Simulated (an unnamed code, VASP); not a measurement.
# W2N: VASP beside the unnamed code, part 3 of 3

Wanted: the spread between two codes on one cell, functional and k mesh. The cell is taken from a series of runs on this material, whose earlier steps may have relaxed, scaled, displaced or heated it; both programs get it as it stands.

VASP 6.6.1 and the unnamed code.

So far: The starting structure; the unnamed code: zone-centre phonons, PBE; VASP: zone-centre phonons, PBE.

## (3) VASP: zone-centre phonons, PBE (continued)

Level of this step: PBE, no spin polarisation; plane waves and PAW (N, W) (VASP).

Numbers of over 12 decimals in the logs are rounded to 6 here.

Parts of OUTCAR (step 3):

```text
ion  position               nearest neighbor table
   1  0.000  0.000  0.338-   2 2.16   3 2.16   3 2.16   2 2.16   3 2.16   2 2.16
   2  0.329  0.657  0.385-   1 2.16   1 2.16   1 2.16   3 3.25   3 3.25   3 3.31
   3  0.671  0.343  0.290-   1 2.16   1 2.16   1 2.16   2 3.25   2 3.25   2 3.31

  LATTYP: Found a base centered orthorhombic cell.
 ALAT       =     2.7796736243
 B/A-ratio  =     1.7840123318
 C/A-ratio  =    10.6572606637

 Subroutine GETGRP returns: Found  4 space group operations
 (whereof  2 operations were pure point group operations)

The static configuration has the point symmetry C_1h.
 The point group associated with its full space group is C_2h.

 Found     91 irreducible k-points:

   k-points           NKPTS =     91   k-points in BZ     NKDIM =     91   number of bands    NBANDS=     14

   dimension x,y,z NGX =    24 NGY =   24 NGZ =  240
   dimension x,y,z NGXF=    48 NGYF=   48 NGZF=  480

   ENCUT  =  600.0 eV  44.10 Ry    6.64 a.u.   5.55  5.68 59.17*2*pi/ulx,y,z

   NELECT =      17.0000    total number of electrons

 k-points in reciprocal lattice and weights: Automatic mesh
   0.00000000  0.00000000  0.00000000       0.003
   0.05555556  0.00000000  0.00000000       0.012
   0.11111111  0.00000000  0.00000000       0.012
   0.16666667  0.00000000  0.00000000       0.012
   0.22222222 -0.00000000  0.00000000       0.012
   0.27777778 -0.00000000  0.00000000       0.012
   0.33333333  0.00000000  0.00000000       0.012
   0.38888889 -0.00000000  0.00000000       0.012
   0.44444444 -0.00000000  0.00000000       0.012
[...]
0.11111111  0.44444444  0.00000000       0.006
   0.00000000  0.50000000  0.00000000       0.003

 dipolmoment           0.000000      0.000000      0.000000 electrons x Angstroem

 average (electrostatic) potential at core
       1 -73.4990       2 -49.1184       3 -49.1184

  Total       -1.6390890     -2.8374036     -0.1062281     -0.0000000      0.0041708      0.0000000
  in kB      -12.8622886    -22.2657250     -0.8335949     -0.0000000      0.0327288      0.0000000
  external PRESSURE =     -11.9872029 kB  Pullay stress =       0.0000000 kB

  energy-cutoff  :      600.00
  volume of cell :      204.17
      direct lattice vectors                 reciprocal lattice vectors
     2.779673624  0.000000000  0.000000000     0.359754466  0.201654697  0.000000000
    -1.389836812  2.479486012  0.000000000     0.000000000  0.403309394  0.000000000
     0.000000000  0.000000000 29.623706374     0.000000000  0.000000000  0.033756748

 POSITION                                       TOTAL-FORCE (eV/Angst)
 -----------------------------------------------------------------------------------
      0.00000      0.00000     10.00000        -0.000000      0.000000      0.000000
     -0.00000      1.62964     11.41884         0.000000      0.001416     -0.025014
      1.38984      0.84984      8.58116        -0.000000     -0.001416      0.025014
 -----------------------------------------------------------------------------------
    total drift:                                0.000000     -0.000000     -0.000000

 Eigenvectors and eigenvalues of the dynamical matrix
 ----------------------------------------------------

   1 f  =   16.782954 THz   105.450410 2PiTHz  559.819088 cm-1    69.408690 meV
             X         Y         Z           dx          dy          dz
      0.000000  0.000000 10.000000    -0.000000   -0.001183    0.966750
     -0.000000  1.629643 11.418844     0.000000    0.000104   -0.180822
      1.389837  0.849843  8.581156     0.000000    0.000104   -0.180822

   2 f  =    9.401825 THz    59.073406 2PiTHz  313.611111 cm-1    38.882805 meV
             X         Y         Z           dx          dy          dz
      0.000000  0.000000 10.000000     0.000000    0.981415    0.001541
     -0.000000  1.629643 11.418844    -0.000000   -0.135687    0.000831
      1.389837  0.849843  8.581156    -0.000000   -0.135687    0.000831

   3 f  =    7.949503 THz    49.948200 2PiTHz  265.166875 cm-1    32.876488 meV
             X         Y         Z           dx          dy          dz
      0.000000  0.000000 10.000000    -0.981523    0.000000    0.000000
     -0.000000  1.629643 11.418844     0.135300   -0.000000    0.000000
      1.389837  0.849843  8.581156     0.135300   -0.000000    0.000000

   4 f  =    4.169155 THz    26.195572 2PiTHz  139.068036 cm-1    17.242231 meV
             X         Y         Z           dx          dy          dz
      0.000000  0.000000 10.000000    -0.000000    0.000000    0.000000
     -0.000000  1.629643 11.418844    -0.000000   -0.069940    0.703639
      1.389837  0.849843  8.581156     0.000000    0.069940   -0.703639

   5 f  =    2.760244 THz    17.343127 2PiTHz   92.071842 cm-1    11.415448 meV
             X         Y         Z           dx          dy          dz
      0.000000  0.000000 10.000000     0.000000   -0.000000    0.000000
     -0.000000  1.629643 11.418844     0.707107    0.000000    0.000000
      1.389837  0.849843  8.581156    -0.707107   -0.000000   -0.000000

   6 f  =    2.353319 THz    14.786336 2PiTHz   78.498256 cm-1     9.732539 meV
             X         Y         Z           dx          dy          dz
      0.000000  0.000000 10.000000    -0.000000   -0.000000    0.000000
     -0.000000  1.629643 11.418844     0.000000   -0.703639   -0.069940
      1.389837  0.849843  8.581156    -0.000000    0.703639    0.069940

   7 f/i=    0.001442 THz     0.009062 2PiTHz    0.048108 cm-1     0.005965 meV
             X         Y         Z           dx          dy          dz
      0.000000  0.000000 10.000000     0.191344    0.000000   -0.000000
     -0.000000  1.629643 11.418844     0.694042    0.000000   -0.000000
      1.389837  0.849843  8.581156     0.694042    0.000000   -0.000000

   8 f/i=    0.003550 THz     0.022305 2PiTHz    0.118412 cm-1     0.014681 meV
             X         Y         Z           dx          dy          dz
      0.000000  0.000000 10.000000     0.000000   -0.191892    0.000226
     -0.000000  1.629643 11.418844     0.000000   -0.693965    0.000832
      1.389837  0.849843  8.581156     0.000000   -0.693965    0.000832

   9 f/i=    1.107369 THz     6.957806 2PiTHz   36.937860 cm-1     4.579709 meV
             X         Y         Z           dx          dy          dz
      0.000000  0.000000 10.000000     0.000000   -0.001272    0.255719
     -0.000000  1.629643 11.418844     0.000000    0.001037    0.683595
      1.389837  0.849843  8.581156     0.000000    0.001037    0.683595

 ELASTIC MODULI CONTR FROM IONIC RELAXATION (kBar)
 Direction    XX          YY          ZZ          XY          YZ          ZX
 --------------------------------------------------------------------------------
 XX        -308.9781   -294.6251   -342.0485     -0.0000     45.9871      0.0000
 YY        -294.6251   -530.0587   -417.2334     -0.0000    -20.0064     -0.0000
 ZZ        -342.0485   -417.2334   -411.9537     -0.0000     27.5640      0.0000
 XY          -0.0000     -0.0000     -0.0000     -1.6076     -0.0000     13.7814
 YZ          45.9871    -20.0064     27.5640     -0.0000    -23.2132     -0.0000
 ZX           0.0000     -0.0000      0.0000     13.7814     -0.0000   -118.1441
 --------------------------------------------------------------------------------

 vacuum level on the upper side and lower side of the slab         2.573         2.573
```

This run has no spin polarisation, so a moment on W, if there is one, isn't seen. Its electron count is odd, so without a moment it is a metal by construction. Energies printed during the response cycles are not total energies of the cell. The data set W keeps the semicore shell frozen, which is cheaper and a little less accurate.

## (4) Comparison

Known differences besides the potentials themselves: the unnamed code cuts the interaction across the vacuum, VASP repeats the sheet with a dipole correction (LDIPOL); the data sets hold 33 valence electrons in the unnamed code (on its PAW soft_1 files) and 17 in VASP; the cutoff is 420 eV in the unnamed code and 600 eV in VASP. Total energies have different zeros and are not compared.

The two programs side by side:

| quantity | unnamed code | VASP | difference |
| --- | --- | --- | --- |
| frequency 1 of the sorted lists (cm⁻¹) | 0.0 | -36.9 | +36.9 |

That frequency is where the two lists differ most. Here are all the zone-centre modes by rising frequency (cm⁻¹; imaginary ones negative). Three are rigid translations and should lie at zero:

| program | modes |
| --- | --- |
| unnamed code | 0.0, 0.0, 0.0, 76.1, 90.0, 137.2, 249.0, 302.3, 591.5 |
| VASP | -36.9, -0.1, 0.0, 78.5, 92.1, 139.1, 265.2, 313.6, 559.8 |

Not compared: the zone-centre modes one by one (VASP has an acoustic mode far from zero). Where the cell holds vacuum, a pressure given here is an average over it and none of the material.

## (5) What the set-up changes

Further runs change the set-up of one program: the unnamed code's method, potentials or start, or VASP's data sets, cutoff or form of LDA. The table gives that difference for each run.

| run | frequency 1 of the sorted lists (cm⁻¹) |
| --- | --- |
| as above | 37 |
| VASP with the data sets N and W_sv | 462 |

## (6) Summary of results

* difference in frequency 1 of the sorted lists (zone-centre phonons, PBE): 37 cm⁻¹

What this shows: The difference in frequency 1 of the sorted lists is 37 cm⁻¹ (zone-centre phonons, PBE). The data sets hold unlike numbers of valence electrons (33 in the unnamed code and 17 in VASP), so part of the differences may come from the potentials. Zone-centre phonons, PBE, VASP with the data sets N and W_sv: the difference in frequency 1 of the sorted lists goes from 37 to 462 cm⁻¹. Such differences can come from data sets, numerical settings and the points named under the comparisons, not from the functional's error against experiment.

## Correction: the dipole correction in a response run

The input of VASP's phonon run of W2N at PBE with N + W combines linear response (IBRION = 8) with the dipole correction (LDIPOL). VASP doesn't warn of that, but in this version the combination can spoil the modes that move atoms along the normal. The modes show it: a free slab can be moved in any direction at no cost, so three of them must be zero, yet only two lie within 10 cm⁻¹ of zero.

The rerun leaves the dipole correction out. Changes to INCAR:

```diff
-LDIPOL = .TRUE.
-IDIPOL = 3
-DIPOL = 0.5 0.5 0.338
-LVHAR = .TRUE.
-KPAR = 2
+KPAR = 8
```

KPAR shares the k points among the ranks. The runs of the test:

| run | LDIPOL |
| --- | --- |
| first run | on |
| rerun | off |
| finite displacements | on |

The modes in cm⁻¹, with imaginary ones negative and each column sorted, so that a row need not be the same vibration throughout:

| no. | first run | rerun | finite displacements | unnamed code, unchanged |
| --- | --- | --- | --- | --- |
| 1 | -36.9 | -0.6 | -0.1 | 0.0 |
| 2 | -0.1 | -0.1 | 0.0 | 0.0 |
| 3 | 0.0 | 0.0 | 0.0 | 0.0 |
| 4 | 78.5 | 78.5 | 78.6 | 76.1 |
| 5 | 92.1 | 92.1 | 91.9 | 90.0 |
| 6 | 139.1 | 138.7 | 138.6 | 137.2 |
| 7 | 265.2 | 265.2 | 264.0 | 249.0 |
| 8 | 313.6 | 313.6 | 313.1 | 302.3 |
| 9 | 559.8 | 606.2 | 606.0 | 591.5 |

Finite displacements (IBRION = 6) are an independent check, and do work with the dipole correction. Row by row, the rerun and that check differ by at most 1.3 cm⁻¹. Differences are taken before rounding. The first run was on 2 MPI ranks of Intel Xeon 6975P-C (Granite Rapids), shared host. The new runs used another build of VASP 6.6.1, on 8 MPI ranks of AMD EPYC (Zen 4) in a virtual machine, shared host.

The same test was made on these other runs of the study (modes are numbered from the lowest):

| run | quantity | first | rerun |
| --- | --- | --- | --- |
| PBE phonon run, N + W_sv | mode 1 (cm⁻¹) | -462.4 | -0.7 |
|  | mode 9 (cm⁻¹) | 524.9 | 597.9 |

The run with the data sets N and W_sv had the dipole correction on too, so the difference in frequency given for it above doesn't measure what the data sets change. Row by row, its rerun and the unnamed code differ most at no. 7 (257.7 against 249.0 cm⁻¹) and no. 9 (597.9 against 591.5 cm⁻¹).

Row by row, the first run and the rerun differ most at no. 1 (-36.9 against -0.6 cm⁻¹) and no. 9 (559.8 against 606.2 cm⁻¹). Row by row, the rerun and the unnamed code differ most at no. 7 (265.2 against 249.0 cm⁻¹), no. 8 (313.6 against 302.3 cm⁻¹) and no. 9 (606.2 against 591.5 cm⁻¹). These values supersede the first ones. Other numbers and conclusions that rest on the first run may be off too.

[Lines on the potential files, build, host, timing and source positions are cut from VASP's logs without a mark.]

[Logs are printed without paths, hosts, clocks, repeated set-up lines and the standing remarks that a program may print on its own settings, such as how far it seeks lower states.]

[Hosts, paths, dates, database ids (printed as entryN), source tags and the programs' standing remarks are cut or masked in the printed files.]

[VASP runs that did not converge can be left out without a line of their own.]
